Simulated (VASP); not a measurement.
# GaN (I-4m2) in VASP: settings compared, part 2 of 2

VASP 6.6.1. The steps go on from the part before.

## Step 4: Dielectric tensor, r2SCAN (uniaxial z strain +3.0%)

File INCAR:

```
  ALGO = Normal
  EDIFF = 1E-8
  ENCUT = 520
  ISIF = 2
  ISMEAR = 0
  LASPH = T
  LCALCEPS = T
  LCHARG = F
  LMIXTAU = T
  LREAL = F
  LWAVE = F
  METAGGA = R2SCAN
  NELM = 80
  PREC = Accurate
  SIGMA = 0.01
```

File KPOINTS:

```
k-points
0
Gamma
  8 8 8
```

File POSCAR:

```
GaN
1.0
    0.0000000000      2.2489525411      2.3164211173
    2.2489525411      0.0000000000      2.3164211173
    2.2489525411      2.2489525411      0.0000000000
Ga N
1 1
Direct
    0.0000000000      0.0000000000      0.0000000000
    0.2500000000      0.2500000000      0.2500000000
```

Potentials or basis: VASP PAW PBE potentials, release 64 (Ga_d, N).

The run is started by

```
$ cat potpaw_PBE.64/Ga_d/POTCAR potpaw_PBE.64/N/POTCAR > POTCAR
$ mpirun -np 1 vasp_std > vasp.out
```

OUTCAR:

```text
EDIFF = 1E-8
   ENCUT = 520
   ISIF = 2
   ISMEAR = 0
   LASPH = T
   LREAL = F
   METAGGA = R2SCAN
   NELM = 80
   PREC = Accurate

 ion  position               nearest neighbor table
   1  0.000  0.000  0.000-   2 1.97   2 1.97   2 1.97   2 1.97
   2  0.250  0.250  0.250-   1 1.97   1 1.97   1 1.97   1 1.97

  LATTYP: Found a body centered tetragonal cell.
 ALAT       =     3.1804991848
 C/A-ratio  =     1.4566399692

  Lattice vectors:

 A1 = (  -2.2489525411,   0.0000000000,   2.3164211173)
 A2 = (   2.2489525411,   0.0000000000,   2.3164211173)
 A3 = (   0.0000000000,   2.2489525411,  -2.3164211173)

Analysis of symmetry for initial positions (statically):
=====================================================================
 Subroutine PRICEL returns:
 Original cell was already a primitive cell.

 Routine SETGRP: Setting up the symmetry group for a
 body centered tetragonal supercell.

 Subroutine GETGRP returns: Found  8 space group operations
 (whereof  8 operations were pure point group operations)
 out of a pool of 16 trial point group operations.

The static configuration has the point symmetry D_2d.

Analysis of symmetry for dynamics (positions and initial velocities):
=====================================================================
 Subroutine PRICEL returns:
 Original cell was already a primitive cell.

 Routine SETGRP: Setting up the symmetry group for a
 body centered tetragonal supercell.

 Subroutine GETGRP returns: Found  8 space group operations
 (whereof  8 operations were pure point group operations)
 out of a pool of 16 trial point group operations.

[... 530 lines left out ...]
      5      -8.6850      2.00000
      6      -8.1647      2.00000
      7      -0.5162      2.00000
      8       3.4023      2.00000
      9       3.5460      2.00000
     10   10000.0000      0.00000
     11   10000.0000      0.00000
     12   10000.0000      0.00000
     13   10000.0000      0.00000

 [... further k-points ...]

------------------------ aborting loop because EDIFF is reached ----------------------------------------

            Ionic dipole moment: p[ion]=(     5.62238     5.62238     5.79105 ) |e| Angst

 Total electronic dipole moment: p[elc]=(     0.00036     0.00036     0.00633 ) |e| Angst

 MACROSCOPIC STATIC DIELECTRIC TENSOR (including local field effects)
 ------------------------------------------------------
           5.535262     0.000000     0.000000
           0.000000     5.535262     0.000000
           0.000000     0.000000     5.604942
 ------------------------------------------------------

 PIEZOELECTRIC TENSOR (including local field effects) (e Angst)
          XX          YY          ZZ          XY          YZ          ZX
  --------------------------------------------------------------------------------
  x     0.00000     0.00000     0.00000     0.00000    -1.49054     0.00000
  y     0.00000     0.00000     0.00000     0.00000    -0.00000    -1.49054
  z     0.00000     0.00000     0.00000    -1.44090     0.00000     0.00000

 PIEZOELECTRIC TENSOR (including local field effects) (C/m^2)
          XX          YY          ZZ          XY          YZ          ZX
  --------------------------------------------------------------------------------
  x     0.00000     0.00000     0.00000     0.00000    -1.01917     0.00000
  y     0.00000     0.00000     0.00000     0.00000    -0.00000    -1.01917
  z     0.00000     0.00000     0.00000    -0.98522     0.00000     0.00000

 BORN EFFECTIVE CHARGES (including local field effects) (in |e|, cummulative output)
 ---------------------------------------------------------------------------------
 ion    1
    1     2.66231     0.00000     0.00000
    2     0.00000     2.66231     0.00000
    3     0.00000     0.00000     2.72037
 ion    2
    1    -2.66231     0.00000     0.00000
    2     0.00000    -2.66231     0.00000
    3     0.00000     0.00000    -2.72037

  FORCE on cell =-STRESS in cart. coord.  units (eV):
  Direction    XX          YY          ZZ          XY          YZ          ZX
  --------------------------------------------------------------------------------------
  -------------------------------------------------------------------------------------
  Total       -0.4556871     -0.4556871     -1.0508391      0.0000000     -0.0000000      0.0000000
  in kB      -31.1579781    -31.1579781    -71.8519774      0.0000000     -0.0000000      0.0000000
  external PRESSURE =     -44.7226445 kB  Pullay stress =       0.0000000 kB

 VOLUME and BASIS-vectors are now :
 -----------------------------------------------------------------------------
  energy-cutoff  :      520.00
  volume of cell :       23.43
      direct lattice vectors                 reciprocal lattice vectors
     0.000000000  2.248952541  2.316421117    -0.222325723  0.222325723  0.215850217
     2.248952541  0.000000000  2.316421117     0.222325723 -0.222325723  0.215850217
     2.248952541  2.248952541  0.000000000     0.222325723  0.222325723 -0.215850217

 POSITION                                       TOTAL-FORCE (eV/Angst)
 -----------------------------------------------------------------------------------
      0.00000      0.00000      0.00000        -0.000000     -0.000000     -0.000000
      1.12448      1.12448      1.15821         0.000000      0.000000      0.000000
 -----------------------------------------------------------------------------------
    total drift:                                0.000014      0.000014      0.000007

  FREE ENERGIE OF THE ION-ELECTRON SYSTEM (eV)
  ---------------------------------------------------
  free  energy   TOTEN  =       -21.8834233428 eV

  energy  without entropy=      -21.8834233428  energy(sigma->0) =      -21.88342334
```

It took 55 min on 1 thread of Intel Xeon 8259CL, shared host; peak memory 0.43 GiB.

Results:

```yaml
Band_gap_on_the_k_mesh: 1.91 eV
Electronic_dielectric_tensor_diagonal: 5.54, 5.54, 5.60
Born_charges_mean_of_the_diagonal: Ga +2.68; N -2.68 e
```

Electronic dielectric tensor:
```
5.54 0.00 0.00
0.00 5.54 0.00
0.00 0.00 5.60
```

Born effective charge tensors (e):
atom 1, Ga
```
2.66 0.00 0.00
0.00 2.66 0.00
0.00 0.00 2.72
```
atom 2, N
```
-2.66  0.00  0.00
 0.00 -2.66  0.00
 0.00  0.00 -2.72
```

Dipole moments of the cell (e·Å, modulo the quantum; the electronic one includes what the last applied field induces): ionic 5.622, 5.622, 5.791; electronic 0.000, 0.000, 0.006

Caveat: the cell differs from its parent crystal (uniaxial z strain +3.0%); the structure was generated, so it needn't be the stable form of GaN; the PAW data sets were made with another functional, which shifts forces and pressure a little.

## Step 5: Dielectric tensor, r2SCAN (uniaxial z strain +4.0%)

File INCAR:

```
ALGO = Normal
EDIFF = 1E-8
ENCUT = 520
ISIF = 2
ISMEAR = 0
LASPH = T
LCALCEPS = T
LCHARG = F
LMIXTAU = T
LREAL = F
LWAVE = F
METAGGA = R2SCAN
NELM = 60
PREC = Accurate
SIGMA = 0.01
```

KPOINTS is that of step 4.

File POSCAR:

```
GaN
1.0
    0.0000000000      2.2489525411      2.3389106427
    2.2489525411      0.0000000000      2.3389106427
    2.2489525411      2.2489525411      0.0000000000
Ga N
1 1
Direct
    0.0000000000      0.0000000000      0.0000000000
    0.2500000000      0.2500000000      0.2500000000
```

Potentials or basis: VASP PAW PBE potentials, release 64 (Ga_d, N).

The run is started by

```
$ cat potpaw_PBE.64/Ga_d/POTCAR potpaw_PBE.64/N/POTCAR > POTCAR
$ mpirun -np 1 vasp_std > vasp.out
```

OUTCAR:

```text
EDIFF = 1E-8
   ENCUT = 520
   ISIF = 2
   ISMEAR = 0
   LASPH = T
   LREAL = F
   METAGGA = R2SCAN
   NELM = 60
   PREC = Accurate

 ion  position               nearest neighbor table
   1  0.000  0.000  0.000-   2 1.97   2 1.97   2 1.97   2 1.97
   2  0.250  0.250  0.250-   1 1.97   1 1.97   1 1.97   1 1.97

  LATTYP: Found a body centered tetragonal cell.
 ALAT       =     3.1804991848
 C/A-ratio  =     1.4707821048

  Lattice vectors:

 A1 = (  -2.2489525411,   0.0000000000,   2.3389106427)
 A2 = (   2.2489525411,   0.0000000000,   2.3389106427)
 A3 = (   0.0000000000,   2.2489525411,  -2.3389106427)

Analysis of symmetry for initial positions (statically):
=====================================================================
 Subroutine PRICEL returns:
 Original cell was already a primitive cell.

 Routine SETGRP: Setting up the symmetry group for a
 body centered tetragonal supercell.

 Subroutine GETGRP returns: Found  8 space group operations
 (whereof  8 operations were pure point group operations)
 out of a pool of 16 trial point group operations.

The static configuration has the point symmetry D_2d.

Analysis of symmetry for dynamics (positions and initial velocities):
=====================================================================
 Subroutine PRICEL returns:
 Original cell was already a primitive cell.

 Routine SETGRP: Setting up the symmetry group for a
 body centered tetragonal supercell.

 Subroutine GETGRP returns: Found  8 space group operations
 (whereof  8 operations were pure point group operations)
 out of a pool of 16 trial point group operations.

[... 530 lines left out ...]
      5      -8.7935      2.00000
      6      -8.2588      2.00000
      7      -0.5834      2.00000
      8       3.2902      2.00000
      9       3.4821      2.00000
     10   10000.0000      0.00000
     11   10000.0000      0.00000
     12   10000.0000      0.00000
     13   10000.0000      0.00000

 [... further k-points ...]

------------------------ aborting loop because EDIFF is reached ----------------------------------------

            Ionic dipole moment: p[ion]=(     5.62238     5.62238     5.84728 ) |e| Angst

 Total electronic dipole moment: p[elc]=(     0.00054     0.00054     0.00668 ) |e| Angst

 MACROSCOPIC STATIC DIELECTRIC TENSOR (including local field effects)
 ------------------------------------------------------
           5.587567     0.000000     0.000000
           0.000000     5.587567     0.000000
           0.000000     0.000000     5.678252
 ------------------------------------------------------

 PIEZOELECTRIC TENSOR (including local field effects) (e Angst)
          XX          YY          ZZ          XY          YZ          ZX
  --------------------------------------------------------------------------------
  x     0.00000     0.00000     0.00000    -0.00000    -1.51426     0.00000
  y     0.00000     0.00000     0.00000     0.00000     0.00000    -1.51428
  z     0.00000     0.00000     0.00000    -1.44616     0.00000     0.00000

 PIEZOELECTRIC TENSOR (including local field effects) (C/m^2)
          XX          YY          ZZ          XY          YZ          ZX
  --------------------------------------------------------------------------------
  x     0.00000     0.00000     0.00000    -0.00000    -1.02543     0.00000
  y     0.00000     0.00000     0.00000     0.00000     0.00000    -1.02545
  z     0.00000     0.00000     0.00000    -0.97932     0.00000     0.00000

 BORN EFFECTIVE CHARGES (including local field effects) (in |e|, cummulative output)
 ---------------------------------------------------------------------------------
 ion    1
    1     2.66233     0.00000     0.00000
    2     0.00000     2.66233     0.00000
    3     0.00000     0.00000     2.73919
 ion    2
    1    -2.66233     0.00000     0.00000
    2     0.00000    -2.66233     0.00000
    3     0.00000     0.00000    -2.73919

  FORCE on cell =-STRESS in cart. coord.  units (eV):
  Direction    XX          YY          ZZ          XY          YZ          ZX
  --------------------------------------------------------------------------------------
  -------------------------------------------------------------------------------------
  Total       -0.6381660     -0.6381660     -1.4682289      0.0000000      0.0000000      0.0000000
  in kB      -43.2155504    -43.2155504    -99.4260376      0.0000000      0.0000000      0.0000000
  external PRESSURE =     -61.9523794 kB  Pullay stress =       0.0000000 kB

 VOLUME and BASIS-vectors are now :
 -----------------------------------------------------------------------------
  energy-cutoff  :      520.00
  volume of cell :       23.66
      direct lattice vectors                 reciprocal lattice vectors
     0.000000000  2.248952541  2.338910643    -0.222325723  0.222325723  0.213774734
     2.248952541  0.000000000  2.338910643     0.222325723 -0.222325723  0.213774734
     2.248952541  2.248952541  0.000000000     0.222325723  0.222325723 -0.213774734

 POSITION                                       TOTAL-FORCE (eV/Angst)
 -----------------------------------------------------------------------------------
      0.00000      0.00000      0.00000         0.000000      0.000000      0.000000
      1.12448      1.12448      1.16946        -0.000000     -0.000000     -0.000000
 -----------------------------------------------------------------------------------
    total drift:                                0.000017      0.000017      0.000002

  FREE ENERGIE OF THE ION-ELECTRON SYSTEM (eV)
  ---------------------------------------------------
  free  energy   TOTEN  =       -21.8714709053 eV

  energy  without entropy=      -21.8714709053  energy(sigma->0) =      -21.87147091
```

Run time: 47 min. Hardware: 1 thread of Intel Xeon 8259CL, shared host; peak memory 0.44 GiB.

What came out:

```
Band gap on the k mesh                  : 1.83 eV
Electronic dielectric tensor (diagonal) : 5.59, 5.59, 5.68
Born charges (mean of the diagonal)     : Ga +2.69; N -2.69 e
```

Electronic dielectric tensor:
```
5.59 0.00 0.00
0.00 5.59 0.00
0.00 0.00 5.68
```

Born effective charge tensors (e):
atom 1, Ga
```
2.66 0.00 0.00
0.00 2.66 0.00
0.00 0.00 2.74
```
atom 2, N
```
-2.66  0.00  0.00
 0.00 -2.66  0.00
 0.00  0.00 -2.74
```

Dipole moments of the cell (e·Å, modulo the quantum; the electronic one includes what the last applied field induces): ionic 5.622, 5.622, 5.847; electronic 0.001, 0.001, 0.007

Caveat: the cell differs from its parent crystal (uniaxial z strain +4.0%); the structure was generated, so it needn't be the stable form of GaN; the PAW data sets were made with another functional, which shifts forces and pressure a little.

## Step 6: Summary

| task | level | potentials or basis | cell | k mesh | cutoff (eV) | GW scheme | GW iterations | cutoff of the response function | frequency points | empty bands | gap on the mesh (eV) |
| --- | --- | --- | --- | --- | --- | --- | --- | --- | --- | --- | --- |
| G0W0 quasiparticle levels | PBE | VASP PAW PBE potentials, release 64 (Ga_d_GW, N_GW) | a = 3.229, b = 3.229, c = 3.180 Å, angles 60.5, 60.5, 59.0°, 2 atoms | 6 × 6 × 6 | 500 | G0W0 | 1 | 150 | 96 | 97 | - |
| dielectric tensor | r2SCAN | VASP PAW PBE potentials, release 64 (Ga_d, N) | a = 3.212, b = 3.212, c = 3.180 Å, angles 60.3, 60.3, 59.3°, 2 atoms | 8 × 8 × 8 | 520 | - | - | - | - | - | 1.99 |
| dielectric tensor | r2SCAN | VASP PAW PBE potentials, release 64 (Ga_d, N) | a = 3.229, b = 3.229, c = 3.180 Å, angles 60.5, 60.5, 59.0°, 2 atoms | 8 × 8 × 8 | 520 | - | - | - | - | - | 1.91 |
| dielectric tensor | r2SCAN | VASP PAW PBE potentials, release 64 (Ga_d, N) | a = 3.245, b = 3.245, c = 3.180 Å, angles 60.7, 60.7, 58.7°, 2 atoms | 8 × 8 × 8 | 520 | - | - | - | - | - | 1.83 |

Alike in all rows: no spin polarisation; smearing gaussian 0.01 eV.

Caveats: some runs use coarse meshes; the structure was generated, so it needn't be the stable form of GaN; the PAW data sets were made with another functional, which shifts forces and pressure a little (at least some runs); the cutoff is under 1.25 times the usual one of these potentials, so pressure, stress and relaxed cells hold a basis-set (Pulay) error (at least some runs); screening cutoff and mesh are small and nothing is extrapolated, so the quasiparticle values aren't converged (at least some runs).

Total energies depend on the potentials used, so only differences within one code and one set of settings carry meaning.

Follow-up:

There is a warning in the output of one of the VASP runs behind these results (GaN, r2SCAN, 8×8×8 mesh):

```
One or more components of EFIELD_PEAD are too large for comfort. In
all probability, you are too near to the onset of Zener tunneling.
Possible SOLUTIONS:
) Choose a smaller electric field.
) Use a less dense grid of k-points.
```

The finite field is too strong for this gap and k mesh. Near the onset of Zener tunnelling the polarised state is no longer stable, and the response needn't be linear. A weaker field also needs a tight EDIFF, as the signal shrinks with it.

The run was repeated with this line in the INCAR, all else as before:

```
EFIELD_PEAD = 0.002 0.002 0.002
```

The warning no longer appears.

|  | first run | second run |
| --- | --- | --- |
| electronic dielectric constant, mean of the diagonal | 5.62 | 5.54 |
| largest Born charge in size, mean of the diagonal (e) | 2.69 | 2.74 |

With the change the largest Born charge rises by 0.05 e and the dielectric constant falls by 0.08 (1.4 %). The weaker field's signal is nearer the noise of the electronic convergence, so the difference is a guide to the uncertainty rather than a correction.

Both runs used VASP 6.6.1, the later one in a build with local bug fixes that don't change this comparison. The second took 9.3 min on one core of an Intel Xeon 6975P-C, on a shared host.
